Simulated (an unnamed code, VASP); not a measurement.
# Cross-check of NbTe2 between VASP and the unnamed code, part 2 of 2

Wanted: the spread between two codes on one cell, functional and k mesh. The cell is taken from a series of runs on this material, whose earlier steps may have relaxed, scaled, displaced or heated it; both programs get it as it stands.

VASP 6.6.1 and the unnamed code.

So far: The starting structure; the unnamed code: zone-centre phonons, PBEsol.

### Step 3. VASP: zone-centre phonons, PBEsol

Level of this step: PBEsol; plane waves and PAW (Nb_sv, Te) (VASP).

The same cell, functional, mesh and smearing now go to VASP, with its own data sets.

Lines of VASP's logs that name or quote its potential files are left out.

Input file INCAR:

```
SYSTEM = NbTe2
PREC = Accurate
ENCUT = 500
EDIFF = 1E-08
NELM = 120
ISMEAR = 1
SIGMA = 0.15
LREAL = .FALSE.
ALGO = Normal
GGA = PS
NBANDS = 18
LASPH = .TRUE.
LORBIT = 11
LWAVE = .FALSE.
LCHARG = .FALSE.
ISIF = 2
LDIPOL = .TRUE.
IDIPOL = 3
DIPOL = 0.5 0.5 0.329
LVHAR = .TRUE.
IBRION = 8
GGA_COMPAT = .FALSE.
NELMDL = -8
KPAR = 2
```

Input file POSCAR:

```
NbTe2
1.0
    3.5815075528      0.0000000000      0.0000000000
   -1.7907537764      3.1016765246      0.0000000000
    0.0000000000      0.0000000000     30.4240000000
Nb Te
1 2
Direct
    0.0000000000      0.0000000000      0.3286878780
    0.3333333333      0.6666666667      0.3899027598
    0.6666666667      0.3333333333      0.2674729962
```

Input file KPOINTS:

```
Automatic mesh
0
Gamma
18 18 1
0 0 0
```

PAW data sets: Nb_sv and Te (PBE family, release 64).

On the command line:

```sh
$ mpirun -np 2 vasp_std
```

Numbers of over 12 decimals in the logs are rounded to 6 here.

The log of the run:

```text
[banner, memory and clock lines left out]
running    2 mpi-ranks, on    1 nodes
 distrk:  each k-point on    1 cores,    2 groups
 distr:  one band on    1 cores,    1 groups

 POSCAR found type information on POSCAR NbTe
 POSCAR found :  2 types and       3 ions
|                                                                             |
|               ----> ADVICE to this user running VASP <----                  |
|                                                                             |
|     You enforced a specific xc type in the INCAR file but a different       |
|     [... a line on the potential file left out ...]
|     I HOPE YOU KNOW WHAT YOU ARE DOING!                                     |
|                                                                             |

 LDA part: xc-table for (Slater+PW92), standard interpolation
 POSCAR, INCAR and KPOINTS ok, starting setup
 FFT: planning ... GRIDC
 FFT: planning ... GRID_SOFT
 FFT: planning ... GRID
 WAVECAR not read
 entering main loop
       N       E                     dE             d eps       ncg     rms          rms(c)
DAV:   1     0.139834784034E+03    0.13983E+03   -0.10420E+04  1860   0.954E+02
DAV:   2    -0.363956129172E+01   -0.14347E+03   -0.14135E+03  1940   0.237E+02
DAV:   3    -0.195773534861E+02   -0.15938E+02   -0.15860E+02  2612   0.646E+01
DAV:   4    -0.199958422998E+02   -0.41849E+00   -0.41478E+00  1900   0.120E+01
DAV:   5    -0.200213045566E+02   -0.25462E-01   -0.25408E-01  2408   0.265E+00
DAV:   6    -0.200216915600E+02   -0.38700E-03   -0.38674E-03  1846   0.349E-01
DAV:   7    -0.200217118765E+02   -0.20317E-04   -0.20313E-04  2260   0.730E-02
DAV:   8    -0.200217122672E+02   -0.39073E-06   -0.39023E-06  2000   0.103E-02    0.107E+01
DAV:   9    -0.194568883995E+02    0.56482E+00   -0.45686E+00  2068   0.138E+01    0.587E+00
DAV:  10    -0.194130625266E+02    0.43826E-01   -0.39667E+00  1916   0.958E+00    0.283E+00
DAV:  11    -0.192024102972E+02    0.21065E+00   -0.95677E-01  1922   0.585E+00    0.119E+00
DAV:  12    -0.192032411362E+02   -0.83084E-03   -0.10269E-01  2096   0.179E+00    0.566E-01
DAV:  13    -0.191986645099E+02    0.45766E-02   -0.24078E-02  1990   0.117E+00    0.165E-01
DAV:  14    -0.191984232043E+02    0.24131E-03   -0.13939E-03  2034   0.281E-01    0.799E-02
[...]
DAV:  25    -0.191992986264E+02   -0.23537E-05   -0.48724E-08  1572   0.135E-03    0.311E-04
DAV:  26    -0.191992998992E+02   -0.12728E-05   -0.19939E-08  1512   0.865E-04    0.176E-04
DAV:  27    -0.191993005387E+02   -0.63946E-06   -0.89370E-09  1444   0.418E-04    0.126E-04
DAV:  28    -0.191993006919E+02   -0.15318E-06   -0.11454E-09  1336   0.279E-04    0.693E-05
DAV:  29    -0.191993007901E+02   -0.98213E-07   -0.78152E-10  1198   0.154E-04    0.362E-05
DAV:  30    -0.191993008046E+02   -0.14493E-07    0.37345E-10  1096   0.878E-05    0.183E-05
DAV:  31    -0.191993008151E+02   -0.10514E-07    0.40939E-10   996   0.474E-05    0.786E-06
DAV:  32    -0.191993008190E+02   -0.39399E-08    0.44702E-10   946   0.376E-05
   1 F= -.19199301E+02 E0= -.19199070E+02  d E =-.692351E-03
 Linear response reoptimize wavefunctions to high precision
DAV:   1    -0.191993008201E+02   -0.10564E-08    0.46616E-10  1148   0.220E-05
DAV:   2    -0.191993008201E+02   -0.32742E-10    0.46119E-10   876   0.157E-05
 Linear response DOF=           4
 Linear response progress:
  Degree of freedom:   1/  4
       N       E                     dE             d eps       ncg     rms          rms(c)
RMM:   1    -0.568172255178E+00   -0.56817E+00    0.62988E+00  3444   0.288E+01
RMM:   2    -0.485580587137E+00    0.82592E-01   -0.57376E-01  5173   0.540E+00    0.161E-01
RMM:   3    -0.485930758625E+00   -0.35017E-03   -0.42508E-02  6495   0.144E+00    0.936E-02
RMM:   4    -0.486604647401E+00   -0.67389E-03   -0.11213E-02  8121   0.489E-01    0.462E-02
RMM:   5    -0.486950578317E+00   -0.34593E-03   -0.11040E-03  8225   0.164E-01    0.326E-02
[...]
RMM:   9    -0.486768191371E+00    0.22291E-05   -0.30613E-05  8874   0.185E-02    0.201E-03
RMM:  10    -0.486771791728E+00   -0.36004E-05   -0.14317E-05  8359   0.121E-02    0.292E-04
RMM:  11    -0.486774435733E+00   -0.26440E-05   -0.85694E-06  8895   0.779E-03    0.314E-04
RMM:  12    -0.486775639451E+00   -0.12037E-05   -0.61156E-06  9044   0.544E-03    0.253E-04
RMM:  13    -0.486781352731E+00   -0.57133E-05   -0.25937E-06  8795   0.419E-03    0.166E-04
RMM:  14    -0.486780188984E+00    0.11637E-05   -0.19801E-06  8909   0.317E-03    0.390E-05
RMM:  15    -0.486780173511E+00    0.15473E-07   -0.14034E-06  9046   0.249E-03    0.644E-05
RMM:  16    -0.486780289838E+00   -0.11633E-06   -0.23712E-07  9080   0.200E-03    0.893E-05
RMM:  17    -0.486780001334E+00    0.28850E-06   -0.48935E-07  8327   0.164E-03    0.126E-04
RMM:  18    -0.486780328760E+00   -0.32743E-06   -0.36464E-08  7942   0.137E-03    0.131E-04
RMM:  19    -0.486780967340E+00   -0.63858E-06   -0.42490E-07  7973   0.116E-03    0.120E-04
RMM:  20    -0.486781323504E+00   -0.35616E-06   -0.36579E-07  8315   0.962E-04    0.117E-04
 first order change of Fermi-energy  -0.10072E-02
 force on displaced ion       1 direction 1 :  -7.091   0.000   0.000
 Linear response progress:
  Degree of freedom:   2/  4
       N       E                     dE             d eps       ncg     rms          rms(c)
RMM:   1    -0.691794346169E+00   -0.69179E+00    0.80711E+00  1435   0.300E+01
RMM:   2    -0.593755973039E+00    0.98038E-01   -0.50045E-01  2176   0.490E+00    0.445E-01
RMM:   3    -0.576488487309E+00    0.17267E-01   -0.12487E-01  2784   0.171E+00    0.310E-01
[... 8 lines left out ...]
RMM:  12    -0.571568448147E+00   -0.20140E-04   -0.83544E-06  3430   0.561E-03    0.245E-03
RMM:  13    -0.571608252424E+00   -0.39804E-04   -0.28161E-06  3196   0.527E-03    0.128E-03
RMM:  14    -0.571622409774E+00   -0.14157E-04   -0.46754E-06  3359   0.391E-03    0.110E-03
[...]
RMM:  26    -0.571600561336E+00   -0.13502E-06   -0.63068E-07  3355   0.396E-04    0.736E-06
RMM:  27    -0.571600764508E+00   -0.20317E-06   -0.23874E-08  3380   0.359E-04    0.178E-05
RMM:  28    -0.571600950314E+00   -0.18581E-06   -0.21468E-07  3376   0.327E-04    0.698E-06
RMM:  29    -0.571601044181E+00   -0.93867E-07   -0.20364E-07  3424   0.300E-04    0.642E-06
RMM:  30    -0.571601155749E+00   -0.11157E-06   -0.35742E-07  3437   0.278E-04    0.431E-06
RMM:  31    -0.571601271402E+00   -0.11565E-06    0.17913E-07  3482   0.261E-04    0.635E-06
RMM:  32    -0.571601317834E+00   -0.46432E-07   -0.12992E-07  3289   0.244E-04    0.327E-06
RMM:  33    -0.571601318582E+00   -0.74860E-09   -0.55092E-08  3129   0.229E-04    0.692E-06
 first order change of Fermi-energy   0.95721E-01
 force on displaced ion       1 direction 3 :   0.000  -0.000 -46.323
 Linear response progress:
  Degree of freedom:   3/  4
       N       E                     dE             d eps       ncg     rms          rms(c)
RMM:   1    -0.425258352887E-01   -0.42526E-01   -0.22960E-02 14815   0.974E-01
RMM:   2    -0.384163113965E-01    0.41095E-02   -0.56460E-03 11883   0.360E-01    0.633E-02
RMM:   3    -0.385356349058E-01   -0.11932E-03   -0.69017E-04 13231   0.111E-01    0.351E-02
[... 5 lines left out ...]
RMM:   9    -0.386059410925E-01    0.11800E-06   -0.12896E-07 15663   0.107E-03    0.183E-04
RMM:  10    -0.386059839009E-01   -0.42808E-07    0.76741E-08 16037   0.558E-04    0.774E-05
RMM:  11    -0.386060544165E-01   -0.70516E-07   -0.50332E-08 16269   0.310E-04    0.350E-05
RMM:  12    -0.386060876741E-01   -0.33258E-07    0.18231E-08 16245   0.187E-04    0.116E-05
RMM:  13    -0.386061042436E-01   -0.16569E-07   -0.58482E-08 16602   0.126E-04    0.583E-06
RMM:  14    -0.386061130680E-01   -0.88245E-08    0.20968E-08 16331   0.944E-05    0.150E-06
 first order change of Fermi-energy   0.16116E-03
 force on displaced ion       2 direction 1 :  -4.345  -0.001   0.001
 Linear response progress:
  Degree of freedom:   4/  4
       N       E                     dE             d eps       ncg     rms          rms(c)
RMM:   1    -0.119196347883E+00   -0.11920E+00   -0.82179E-02  3429   0.177E+00
RMM:   2    -0.850727868929E-01    0.34124E-01   -0.22918E-02  2774   0.624E-01    0.298E-01
RMM:   3    -0.792451187406E-01    0.58277E-02   -0.21540E-02  2789   0.483E-01    0.152E-01
RMM:   4    -0.775038518603E-01    0.17413E-02   -0.13887E-03  2625   0.198E-01    0.718E-02
RMM:   5    -0.775675100151E-01   -0.63658E-04   -0.25153E-04  3144   0.686E-02    0.624E-02
RMM:   6    -0.776584261612E-01   -0.90916E-04   -0.97383E-05  2908   0.504E-02    0.409E-02
RMM:   7    -0.777568764610E-01   -0.98450E-04   -0.56984E-05  2932   0.369E-02    0.568E-03
RMM:   8    -0.777948579932E-01   -0.37982E-04   -0.15649E-05  3165   0.157E-02    0.426E-03
RMM:   9    -0.778389549669E-01   -0.44097E-04   -0.37902E-06  3304   0.737E-03    0.413E-03
RMM:  10    -0.778941092351E-01   -0.55154E-04   -0.24855E-06  2994   0.522E-03    0.161E-03
RMM:  11    -0.779189197629E-01   -0.24811E-04   -0.91241E-07  3298   0.275E-03    0.709E-04
RMM:  12    -0.779404745517E-01   -0.21555E-04   -0.72422E-07  3004   0.213E-03    0.532E-04
RMM:  13    -0.779424086260E-01   -0.19341E-05   -0.42991E-07  3239   0.148E-03    0.273E-04
RMM:  14    -0.779448966575E-01   -0.24880E-05   -0.53818E-07  2977   0.108E-03    0.380E-04
[...]
RMM:  31    -0.779411166531E-01   -0.64860E-09    0.15403E-07  2145   0.560E-05    0.221E-07
RMM:  32    -0.779411170778E-01   -0.42477E-09   -0.19170E-07  2133   0.559E-05    0.194E-07
RMM:  33    -0.779411174217E-01   -0.34383E-09    0.15703E-07  2032   0.560E-05    0.138E-07
RMM:  34    -0.779411174077E-01    0.13950E-10   -0.15509E-07  1996   0.559E-05    0.267E-07
RMM:  35    -0.779411175204E-01   -0.11271E-09    0.16431E-07  1978   0.560E-05    0.170E-07
RMM:  36    -0.779411174284E-01    0.91998E-10   -0.16368E-07  1980   0.559E-05    0.179E-07
RMM:  37    -0.779411175858E-01   -0.15740E-09    0.15406E-07  2000   0.560E-05    0.135E-07
RMM:  38    -0.779411174553E-01    0.13051E-09   -0.16915E-07  1966   0.559E-05    0.154E-07
 first order change of Fermi-energy   0.25060E+00
 force on displaced ion       2 direction 3 :   0.000  -0.000  -4.570
 Linear response finished
```

From OUTCAR (step 3):

```text
ion  position               nearest neighbor table
   1  0.000  0.000  0.329-   3 2.78   2 2.78   3 2.78   2 2.78   3 2.78   2 2.78
   2  0.333  0.667  0.390-   1 2.78   1 2.78   1 2.78
   3  0.667  0.333  0.267-   1 2.78   1 2.78   1 2.78

  LATTYP: Found a hexagonal cell.
 ALAT       =     3.5815075528
 C/A-ratio  =     8.4947468493

 Subroutine GETGRP returns: Found 12 space group operations
 (whereof  6 operations were pure point group operations)

The static configuration has the point symmetry C_3v.
 The point group associated with its full space group is D_3d.

 Found     37 irreducible k-points:

   k-points           NKPTS =     37   k-points in BZ     NKDIM =     37   number of bands    NBANDS=     18

   dimension x,y,z NGX =    28 NGY =   28 NGZ =  224
   dimension x,y,z NGXF=    56 NGYF=   56 NGZF=  448

   ENCUT  =  500.0 eV  36.75 Ry    6.06 a.u.   6.53  6.53 55.47*2*pi/ulx,y,z

   NELECT =      25.0000    total number of electrons

 k-points in reciprocal lattice and weights: Automatic mesh
   0.00000000  0.00000000  0.00000000       0.003
   0.05555556 -0.00000000  0.00000000       0.019
   0.11111111 -0.00000000  0.00000000       0.019
   0.16666667 -0.00000000  0.00000000       0.019
   0.22222222  0.00000000  0.00000000       0.019
   0.27777778 -0.00000000  0.00000000       0.019
   0.33333333 -0.00000000  0.00000000       0.019
   0.38888889 -0.00000000  0.00000000       0.019
   0.44444444  0.00000000  0.00000000       0.019
[...]
0.33333333  0.27777778  0.00000000       0.037
   0.33333333  0.33333333  0.00000000       0.006

 dipolmoment           0.000000      0.000000     -0.000000 electrons x Angstroem

 average (electrostatic) potential at core
       1 -90.4596       2 -95.7806       3 -95.7806

  Total       -0.0196254     -0.0196254      0.0092222      0.0000000     -0.0000000      0.0000000
  in kB       -0.0930358     -0.0930358      0.0437186      0.0000000     -0.0000000      0.0000000
  external PRESSURE =      -0.0474510 kB  Pullay stress =       0.0000000 kB

  energy-cutoff  :      500.00
  volume of cell :      337.97
      direct lattice vectors                 reciprocal lattice vectors
     3.581507553  0.000000000  0.000000000     0.279212032  0.161203142  0.000000000
    -1.790753776  3.101676525  0.000000000     0.000000000  0.322406283  0.000000000
     0.000000000  0.000000000 30.424000000     0.000000000  0.000000000  0.032868788

 POSITION                                       TOTAL-FORCE (eV/Angst)
 -----------------------------------------------------------------------------------
      0.00000      0.00000     10.00000         0.000000      0.000000     -0.000000
     -0.00000      2.06778     11.86240         0.000000     -0.000000      0.008115
      1.79075      1.03389      8.13760        -0.000000      0.000000     -0.008115
 -----------------------------------------------------------------------------------
    total drift:                                0.000000      0.000000      0.000004

 Eigenvectors and eigenvalues of the dynamical matrix
 ----------------------------------------------------

   1 f  =   11.404935 THz    71.659320 2PiTHz  380.427682 cm-1    47.167000 meV
             X         Y         Z           dx          dy          dz
      0.000000  0.000000 10.000000    -0.000000   -0.000000    0.970740
     -0.000000  2.067784 11.862402    -0.000000   -0.000000   -0.169799
      1.790754  1.033892  8.137598     0.000000    0.000000   -0.169799

   2 f  =    5.042359 THz    31.682079 2PiTHz  168.195005 cm-1    20.853514 meV
             X         Y         Z           dx          dy          dz
      0.000000  0.000000 10.000000    -0.000006    0.856524    0.000000
     -0.000000  2.067784 11.862402     0.000003   -0.364943   -0.000000
      1.790754  1.033892  8.137598     0.000003   -0.364943    0.000000

   3 f  =    5.042359 THz    31.682079 2PiTHz  168.195005 cm-1    20.853514 meV
             X         Y         Z           dx          dy          dz
      0.000000  0.000000 10.000000     0.856524    0.000006    0.000000
     -0.000000  2.067784 11.862402    -0.364943   -0.000003    0.000000
      1.790754  1.033892  8.137598    -0.364943   -0.000003   -0.000000

   4 f  =    4.665661 THz    29.315213 2PiTHz  155.629701 cm-1    19.295615 meV
             X         Y         Z           dx          dy          dz
      0.000000  0.000000 10.000000     0.000000   -0.000000   -0.000000
     -0.000000  2.067784 11.862402    -0.000000    0.000000   -0.707107
      1.790754  1.033892  8.137598     0.000000   -0.000000    0.707107

   5 f  =    3.141824 THz    19.740663 2PiTHz  104.799974 cm-1    12.993535 meV
             X         Y         Z           dx          dy          dz
      0.000000  0.000000 10.000000     0.000000   -0.000000   -0.000000
     -0.000000  2.067784 11.862402    -0.000027    0.707107   -0.000000
      1.790754  1.033892  8.137598     0.000027   -0.707107   -0.000000

   6 f  =    3.141824 THz    19.740663 2PiTHz  104.799974 cm-1    12.993535 meV
             X         Y         Z           dx          dy          dz
      0.000000  0.000000 10.000000     0.000000   -0.000000    0.000000
     -0.000000  2.067784 11.862402     0.707107    0.000027   -0.000000
      1.790754  1.033892  8.137598    -0.707107   -0.000027    0.000000

   7 f/i=    0.003029 THz     0.019030 2PiTHz    0.101029 cm-1     0.012526 meV
             X         Y         Z           dx          dy          dz
      0.000000  0.000000 10.000000    -0.079384    0.509966    0.000000
     -0.000000  2.067784 11.862402    -0.093157    0.598446    0.000000
      1.790754  1.033892  8.137598    -0.093157    0.598446    0.000000

   8 f/i=    0.003029 THz     0.019030 2PiTHz    0.101029 cm-1     0.012526 meV
             X         Y         Z           dx          dy          dz
      0.000000  0.000000 10.000000    -0.509966   -0.079384    0.000000
     -0.000000  2.067784 11.862402    -0.598446   -0.093157    0.000000
      1.790754  1.033892  8.137598    -0.598446   -0.093157    0.000000

   9 f/i=    3.532955 THz    22.198210 2PiTHz  117.846688 cm-1    14.611121 meV
             X         Y         Z           dx          dy          dz
      0.000000  0.000000 10.000000     0.000000   -0.000000    0.240132
     -0.000000  2.067784 11.862402     0.000000   -0.000000    0.686417
      1.790754  1.033892  8.137598     0.000000   -0.000000    0.686417

 ELASTIC MODULI CONTR FROM IONIC RELAXATION (kBar)
 Direction    XX          YY          ZZ          XY          YZ          ZX
 --------------------------------------------------------------------------------
 XX         -89.7826    -49.8624   -162.3480     -0.0000     59.2711      0.0000
 YY         -49.8624    -89.7826   -162.3480     -0.0000    -59.2711      0.0000
 ZZ        -162.3480   -162.3480   -377.4841     -0.0000     -0.0000      0.0000
 XY          -0.0000     -0.0000     -0.0000    -19.9601      0.0000     50.9254
 YZ          59.2711    -59.2711     -0.0000      0.0000   -176.0042     -0.0000
 ZX           0.0000      0.0000      0.0000     50.9254     -0.0000   -129.9291
 --------------------------------------------------------------------------------

 vacuum level on the upper side and lower side of the slab         2.927         2.927
```

This run has no spin polarisation. Its electron count is odd, so without a moment it is a metal by construction. Energies printed during the response cycles are not total energies of the cell. The PAW data sets were made with PBE, which is usual practice but a small mismatch for other functionals.

### Step 4. Comparison

Known differences besides the potentials themselves: the unnamed code cuts the interaction across the vacuum, VASP repeats the sheet with a dipole correction (LDIPOL); the data sets hold 45 valence electrons in the unnamed code (on its default PAW (the set named soft_2) files) and 25 in VASP; the cutoff is 420 eV in the unnamed code and 500 eV in VASP; the unnamed code makes its cores anew for this functional, VASP keeps those of its PBE data sets. Total energies have different zeros and are not compared.

Both answers:

```tsv
quantity	unnamed code	VASP	difference
frequency 1 of the sorted lists (cm⁻¹)	0.0	-117.8	+117.8
```

That frequency is where the two lists differ most. Here are all the zone-centre modes by rising frequency (cm⁻¹; imaginary ones negative). Three are rigid translations and should lie at zero:

```tsv
program	modes
unnamed code	0.0, 0.0, 0.0, 104.9, 104.9, 155.5, 166.7, 166.7, 281.4
VASP	-117.8, -0.1, -0.1, 104.8, 104.8, 155.6, 168.2, 168.2, 380.4
```

Not compared: the zone-centre modes one by one (VASP has an acoustic mode far from zero). Where the cell holds vacuum, a pressure given here is an average over it and none of the material.

### Step 5. Outcome

* difference in frequency 1 of the sorted lists (zone-centre phonons, PBEsol): 118 cm⁻¹

**Reading.** The difference in frequency 1 of the sorted lists is 118 cm⁻¹ (zone-centre phonons, PBEsol). The data sets hold unlike numbers of valence electrons (45 in the unnamed code and 25 in VASP), so part of the differences may come from the potentials. What causes the difference of the zone-centre phonons, PBEsol pair stays open here. How closely two codes agree says nothing of how well the functional describes the real material.

### Rerun: the dipole correction in a response run

The input of VASP's phonon run in step 3 combines linear response (IBRION = 8) with the dipole correction (LDIPOL). VASP doesn't warn of that, but in this version the combination can spoil the modes that move atoms along the normal. The modes show it: a free slab can be moved in any direction at no cost, so three of them must be zero, yet only two lie within 10 cm⁻¹ of zero.

The rerun leaves the dipole correction out. Changes to INCAR:

```diff
-LDIPOL = .TRUE.
-IDIPOL = 3
-DIPOL = 0.5 0.5 0.329
-LVHAR = .TRUE.
-KPAR = 2
+KPAR = 8
```

KPAR shares the k points among the ranks. The runs side by side:

| run | LDIPOL |
| --- | --- |
| first run | on |
| rerun | off |
| finite displacements | on |

The modes in cm⁻¹, with imaginary ones negative and each column sorted, so that a row need not be the same vibration throughout:

| no. | first run | rerun | finite displacements | unnamed code, unchanged |
| --- | --- | --- | --- | --- |
| 1 | -117.8 | -0.1 | 0.0 | 0.0 |
| 2 | -0.1 | -0.1 | 0.0 | 0.0 |
| 3 | -0.1 | 0.0 | 0.0 | 0.0 |
| 4 | 104.8 | 104.8 | 104.8 | 104.9 |
| 5 | 104.8 | 104.8 | 104.8 | 104.9 |
| 6 | 155.6 | 155.6 | 155.6 | 155.5 |
| 7 | 168.2 | 167.9 | 166.5 | 166.7 |
| 8 | 168.2 | 167.9 | 166.5 | 166.7 |
| 9 | 380.4 | 282.0 | 281.9 | 281.4 |

Finite displacements (IBRION = 6) are an independent check, and do work with the dipole correction. Row by row, the rerun and that check differ by at most 1.5 cm⁻¹. The first run was on 2 MPI ranks of Intel Xeon Platinum 8488C (Sapphire Rapids), shared host. The new runs used another build of VASP 6.6.1, on 8 MPI ranks of AMD EPYC (Zen 4) in a virtual machine, shared host.

Row by row, the first run and the rerun differ most at no. 1 (-117.8 against -0.1 cm⁻¹) and no. 9 (380.4 against 282.0 cm⁻¹). Row by row, the rerun and the unnamed code differ by at most 1.3 cm⁻¹. The new values replace the first ones. The other numbers above are still those of the first settings.

[Lines on the potential files, build, host, timing and source positions are cut from VASP's logs without a mark.]

[Logs are printed without paths, hosts, clocks, repeated set-up lines and the standing remarks that a program may print on its own settings, such as how far it seeks lower states.]

[Hosts, paths, dates, database ids (printed as entryN), source tags and the programs' standing remarks are cut or masked in the printed files.]

[VASP runs that did not converge can be left out without a line of their own.]
